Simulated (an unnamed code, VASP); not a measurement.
# Cross-check of Mo2N between VASP and the unnamed code, part 2 of 2

Wanted: the spread between two codes on one cell, functional and k mesh. The cell is taken from a series of runs on this material, whose earlier steps may have relaxed, scaled, displaced or heated it; both programs get it as it stands.

VASP 6.6.1 and the unnamed code.

So far: The structure; VASP: zone-centre phonons, PBE.

## Step 3: unnamed code: zone-centre phonons, PBE

Level of this step: the unnamed code beside VASP: Kohn-Sham DFT, plane waves, PBE (unnamed code).

The unnamed code runs on its PAW soft_1 files.

The same cell, functional, mesh and smearing now go to the unnamed code, which takes its cutoff from its data sets.

Input file input.yaml:

```yaml
crystal:
  lattice:
    - [2.8011454422, 0.0, 0.0]
    - [-1.4005727211, 2.3530872193, 0.0]
    - [0.0, 0.0, 28.6]
  atoms:
    - { symbol: "N", position: [0.0, 0.0, 0.3496503497] }
    - { symbol: Mo, position: [0.3372819916, 0.6745639832, 0.3995461755] }
    - { symbol: Mo, position: [0.6627180084, 0.3254360168, 0.2997545239] }
  periodic: [true, true, false]
kpoints:
  mp_grid: { grid: [18, 18, 1] }
hamiltonian:
  xc: pbe
  pseudopotentials: { kind: paw, paw: { folder: soft_1 } }
scf:
  occupations: { method: methfessel_paxton, width: 0.2 }
output:
  eigenvalues: true
phonons:
  method: dfpt
```

The run is started by

```bash
$ dft run input.yaml --threads 4 --pin off --max-ram 16384MiB --backend cpu --events-out ev --progress --plain --runs-dir out
```

Numbers of over 12 decimals in the logs are rounded to 6 here.

The program printed:

```text
Warning: crystal.symmetry: narrowed to the stabiliser of the run's FFT grids — unitary ops 4 → 2. A phonons.method: dfpt run fills in the rows of the dynamical matrix that it does not solve by its symmetry operations, which is exact only for operations that map its FFT grids onto themselves: filled in by any other, the frequencies could depend on the order in which like atoms are typed, or, by more than the grids' own error, on where the crystal sits among the grids' points. Excluded: 2 operations. The run can therefore solve more perturbations, solve them on more k-points, or both, and cost more. [rest of the remark cut]
Engine: dft, aarch64-unknown-linux-gnu
Pseudopotentials: kind: paw
Pseudopotential: N, paw, valence charge 5, recommended cutoff 420 eV (normal), soft_1/N.paw
Pseudopotential: Mo, paw, valence charge 14, recommended cutoff 420 eV (normal), soft_1/Mo.paw
Functional definition: PBE
  parameter kappa = 0.804
  parameter beta = 0.066725
  exchange = pbe_x(kappa = kappa, mu = beta*pi^2/3)
  correlation = pbe_c(beta = beta)
Crystal: 3 atoms, lattice volume = 188.512 Å³
Basis set: ecut = 420 eV, 3721 PW (Γ), exchange–correlation on 40×40×384 points (8 copies of the dense FFT grid, shifted against one another)
Bands: 21, of which v1, the nominal top of the filled ones, is band 17 counted from 1 (16 counted from 0)
Symmetry: 4 space group operations
k-points: 91 of 324 (irreducible under 2 space group operations, time reversal used)
Non-local potential: N, projectors of the file, l = 0: 2, l = 1: 2, l = 2: 1
Non-local potential: Mo, projectors of the file, l = 0: 3, l = 1: 2, l = 2: 2, l = 3: 1
PAW form: soft (Blöchl's): semilocal exchange-correlation on the pseudo side does not see the compensation charge
PAW one-centre angular grid: N, 110 points (default); XC on 64 Gauss nodes
PAW one-centre angular grid: Mo, 590 points (default); XC on 64 Gauss nodes
Initial density: superposition of atomic densities (neutral atoms: chi_scale 0, normalization atom)
Initial wavefunctions: pseudopotential atomic-orbital guess
Functional: x = pbe(κ = 0.804, μ = 0.219515), c = pbe(β = 0.066725)
SCF iter   1: F=—  HF=-10297.477121 eV  |F-HF|=—  |Δ(HF+E_count)|=         —  Δρ=7.79e-2  dr2=1.56e1  ethr=3.10e-3  ⟨swp⟩=11.6  Hψ=15633  notcnv=0
preconditioner: auto → LDOS  [metal: Δε(μ)=0.019 eV  Ē_g=8.057 eV  σ=0.200 eV  W_gap=0.08  n_scr=18 (ndim 8)  ℏωp=11.2 eV  f_vac=0.731  D(μ)=2.67/eV (n_scr^D=14)  β→1.0]
SCF iter   2: F=—  HF=-10294.345628 eV  |F-HF|=—  |Δ(HF+E_count)|=    3.13e0  S|Δr|=    0.00e0  Δρ=3.87e-2  dr2=2.26e0  ethr=3.10e-3  ⟨swp⟩=11.6  Hψ=24988  notcnv=0
automatic band count: the SCF goes on with 25 bands, as 21 were too few: they end inside the smearing window of the response
SCF iter   3: F=—  HF=-10293.895539 eV  |F-HF|=—  |Δ(HF+E_count)|=   4.50e-1  S|Δr|=    0.00e0  Δρ=8.52e-3  dr2=1.52e-1  ethr=3.10e-3  ⟨swp⟩=3.7  Hψ=6679  notcnv=0  defer=142
SCF iter   4: F=—  HF=-10293.863687 eV  |F-HF|=—  |Δ(HF+E_count)|=   3.19e-2  S|Δr|=    0.00e0  Δρ=1.61e-3  dr2=9.88e-3  ethr=4.60e-4  ⟨swp⟩=3.8  Hψ=5094  notcnv=0  defer=142
SCF iter   5: F=—  HF=-10293.863264 eV  |F-HF|=—  |Δ(HF+E_count)|=   4.23e-4  S|Δr|=    0.00e0  Δρ=5.60e-4  dr2=8.44e-4  ethr=3.00e-5  ⟨swp⟩=3.6  Hψ=4664  notcnv=0  defer=142
SCF iter   6: F=—  HF=-10293.863309 eV  |F-HF|=—  |Δ(HF+E_count)|=   4.48e-5  S|Δr|=    0.00e0  Δρ=1.71e-4  dr2=9.96e-5  ethr=2.56e-6  ⟨swp⟩=4.3  Hψ=5068  notcnv=0  defer=142
SCF iter   7: F=—  HF=-10293.863355 eV  |F-HF|=—  |Δ(HF+E_count)|=   4.67e-5  S|Δr|=    0.00e0  Δρ=5.04e-5  dr2=1.44e-5  ethr=3.02e-7  ⟨swp⟩=3.5  Hψ=4200  notcnv=0  defer=142
SCF iter   8: F=—  HF=-10293.863361 eV  |F-HF|=—  |Δ(HF+E_count)|=   5.89e-6  S|Δr|=    0.00e0  Δρ=1.06e-5  dr2=9.67e-7  ethr=4.38e-8  ⟨swp⟩=3.2  Hψ=3624  notcnv=0  defer=142
SCF iter   9: F=—  HF=-10293.863512 eV  |F-HF|=—  |Δ(HF+E_count)|=   1.50e-4  S|Δr|=    0.00e0  Δρ=2.80e-6  dr2=1.21e-8  ethr=2.93e-9  ⟨swp⟩=3.6  Hψ=4530  notcnv=0  defer=142
SCF iter  10: F=—  HF=-10293.863512 eV  |F-HF|=—  |Δ(HF+E_count)|=   1.10e-8  S|Δr|=    0.00e0  Δρ=7.42e-7  dr2=8.81e-10  ethr=3.65e-11  ⟨swp⟩=4.4  Hψ=5688  notcnv=0  defer=142
SCF iter  11: F=—  HF=-10293.863512 eV  |F-HF|=—  |Δ(HF+E_count)|=   4.32e-9  S|Δr|=    0.00e0  Δρ=1.84e-7  dr2=4.85e-11  ethr=2.67e-12  ⟨swp⟩=3.8  Hψ=5207  notcnv=0  defer=142
SCF iter  12: F=-10293.863512 eV  HF=-10293.863512 eV  |F-HF|=4.00e-11  |Δ(HF+E_count)|=  6.68e-10  S|Δr|=    0.00e0  Δρ=3.50e-8  dr2=1.65e-12  ethr=1.00e-12  ⟨swp⟩=24.6  Hψ=21163  notcnv=0
SCF 1 converged in 12 iterations: F = -10293.863512 eV  dr2 = 1.65e-12
  greatest PAW one-centre occupation: 0.999 electrons in one spin orbital (limit 2), on the Mo atom at site 2 (counted from 0), in its partial waves of l = 0
DFPT response loops at Γ: preconditioner auto → none (partly filled bands, converged f_vac=0.736); β = 0.50; Broyden in place of MSR1
SCF converged after 12 iterations
Stability not checked: this state was not tested for a lower state beside it, because cold or Methfessel-Paxton smearing, or corrected tetrahedra, fill the levels in a way that the test cannot read (fill_not_monotonic; see scf.lower_state_search)
Free energy (F): -10293.863512 eV
Harris-Foulkes:  -10293.863512 eV  (|F-HF|=4.00e-11)
Internal energy: -10293.861783 eV  (E = F + TS)
E sigma→0 (E₀):  -10293.863080 eV
Entropy (-TS):   -0.001729 eV (-0.576 meV/atom)
Fermi energy:    -5.103857 eV
--- Per-component energies (eV) ---
  E_band       = -926.514302
  E_kinetic    = 972.704521
  E_local      = -84662.604704  (includes V_loc(G=0)·N_el)
  E_nonlocal   = 333.268240
  E_hartree    = 41640.932369
  E_xc         = -409.882285
  E_vxc        = -512.112901  (∫ρ·V_xc dr)
  E_paw        = -6551.790585  (= ΣΔE_a)
  E_vpaw       = -339.635110  (= ΣTr[D̂ρ^β])
  E_aug_tail   = 0.000990  (compensation charges beyond the density's cutoff)
  E_ewald      = 38383.509672
  E_smearing   = -0.001729  (= −TS)
  E_closure    = 0.000000  (closes the sum)
  Σ components = -10293.863512   (vs F -10293.863512, Δ=0.00e0)
--- Band table (eV; the first three rows and the last of 91) ---
  k-point 0: bands = [... 13 lower, -6.5750, -6.1439, -6.1017, -5.9399, -5.6843, -4.9138, -4.3874, -3.9886, ... 4 higher]
  k-point 1: bands = [... 13 lower, -6.4611, -6.4343, -6.0554, -6.0081, -5.6154, -4.9560, -4.4900, -3.9238, ... 4 higher]
  k-point 2: bands = [... 13 lower, -6.9558, -6.2358, -6.1242, -5.9424, -5.5333, -4.9853, -4.6079, -3.8145, ... 4 higher]
  k-point 90: bands = [... 13 lower, -6.9104, -6.5901, -6.3150, -5.1118, -3.8923, -3.4491, -2.3315, -2.2787, ... 4 higher]
  ° read free of the cell's end (the report's vacuum.weakly_bound_levels)
--- Phonons (Γ-DFPT): 9 representative perturbations + reference, on 91 of 324 k-points (Σ response iterations 48) ---
  ASR residual: 5.257e-5 → 0.000e0 eV/Å²; symmetrization residual: 8.534e-6 eV/Å²
  The last average, over the group as it would stand without the narrowing to the FFT grids, took up to 1.803e-6 eV/Å² of the zone centre's force constants
  ASR residual per site (eV/Å²): 4.55e-5 5.26e-5 5.22e-5
  Γ frequencies (cm⁻¹): 0.00 0.00 0.00 116.78 121.20 196.20 289.82 311.45 570.03
  non-analytic LO–TO correction: not included (Born effective charges unavailable; polar crystals: no LO–TO splitting at Γ)
```

Wall time 2.1 min (4 threads of Arm Neoverse V1, shared host); peak memory 1.3 GiB.

The column dr2 measures how far the density is from self-consistency, as an energy; F and HF (Harris–Foulkes) agree once it is small.

## Step 4: Side by side

Known differences besides the potentials themselves: the unnamed code cuts the interaction across the vacuum, VASP repeats the sheet with a dipole correction (LDIPOL); the cutoff is 420 eV in the unnamed code and 600 eV in VASP. Total energies have different zeros and are not compared.

The two programs side by side:

| quantity | unnamed code | VASP | difference |
| --- | --- | --- | --- |
| frequency 1 of the sorted lists (cm⁻¹) | 0.0 | -628.9 | +628.9 |

That frequency is where the two lists differ most. Here are all the zone-centre modes by rising frequency (cm⁻¹; imaginary ones negative). Three are rigid translations and should lie at zero:

| program | modes |
| --- | --- |
| unnamed code | 0.0, 0.0, 0.0, 116.8, 121.2, 196.2, 289.8, 311.4, 570.0 |
| VASP | -628.9, -0.4, -0.1, 117.0, 121.7, 196.6, 291.4, 312.2, 666.9 |

Not compared: the zone-centre modes one by one (VASP has an acoustic mode far from zero). Where the cell holds vacuum, a pressure given here is an average over it and none of the material.

## Step 5: What came out

```json
{"difference in frequency 1 of the sorted lists (zone-centre phonons, PBE)": "629 cm⁻¹"}
```

In words: The difference in frequency 1 of the sorted lists is 629 cm⁻¹ (zone-centre phonons, PBE). What causes the difference of the zone-centre phonons, PBE pair stays open here. How closely two codes agree says nothing of how well the functional describes the real material.

## Correction: the dipole correction in a response run

The run discussed here is from an earlier part, so its input isn't shown above.

The input of VASP's phonon run of Mo2N at PBE combines linear response (IBRION = 8) with the dipole correction (LDIPOL). VASP doesn't warn of that, but in this version the combination can spoil the modes that move atoms along the normal. The modes show it: a free slab can be moved in any direction at no cost, so three of them must be zero, yet only two lie within 10 cm⁻¹ of zero.

The rerun leaves the dipole correction out. Changes to INCAR:

```diff
-LDIPOL = .TRUE.
-IDIPOL = 3
-DIPOL = 0.5 0.5 0.35
-LVHAR = .TRUE.
-KPAR = 2
+KPAR = 8
```

KPAR shares the k points among the ranks. Before and after:

| run | LDIPOL |
| --- | --- |
| first run | on |
| rerun | off |
| finite displacements | on |

The modes in cm⁻¹, with imaginary ones negative and each column sorted, so that a row need not be the same vibration throughout:

| no. | first run | rerun | finite displacements | unnamed code, unchanged |
| --- | --- | --- | --- | --- |
| 1 | -628.9 | -0.5 | -0.1 | 0.0 |
| 2 | -0.4 | -0.1 | 0.0 | 0.0 |
| 3 | -0.1 | 0.0 | 0.0 | 0.0 |
| 4 | 117.0 | 116.9 | 116.9 | 116.8 |
| 5 | 121.7 | 121.7 | 121.4 | 121.2 |
| 6 | 196.6 | 196.8 | 196.8 | 196.2 |
| 7 | 291.4 | 291.4 | 290.7 | 289.8 |
| 8 | 312.2 | 312.1 | 311.9 | 311.4 |
| 9 | 666.9 | 571.8 | 572.2 | 570.0 |

Finite displacements (IBRION = 6) are an independent check, and do work with the dipole correction. Row by row, the rerun and that check differ by at most 0.7 cm⁻¹. The first run was on 2 MPI ranks of Intel Xeon 6975P-C (Granite Rapids), shared host. The new runs used another build of VASP 6.6.1, on 8 MPI ranks of AMD EPYC (Zen 4) in a virtual machine, shared host.

Row by row, the first run and the rerun differ most at no. 1 (-628.9 against -0.5 cm⁻¹) and no. 9 (666.9 against 571.8 cm⁻¹). Row by row, the rerun and the unnamed code differ by at most 1.8 cm⁻¹. The new values replace the first ones. The other numbers above are still those of the first settings.

[Lines on the potential files, build, host, timing and source positions are cut from VASP's logs without a mark.]

[Logs are printed without paths, hosts, clocks, repeated set-up lines and the standing remarks that a program may print on its own settings, such as how far it seeks lower states.]

[Hosts, paths, dates, database ids (printed as entryN), source tags and the programs' standing remarks are cut or masked in the printed files.]

[VASP runs that did not converge can be left out without a line of their own.]
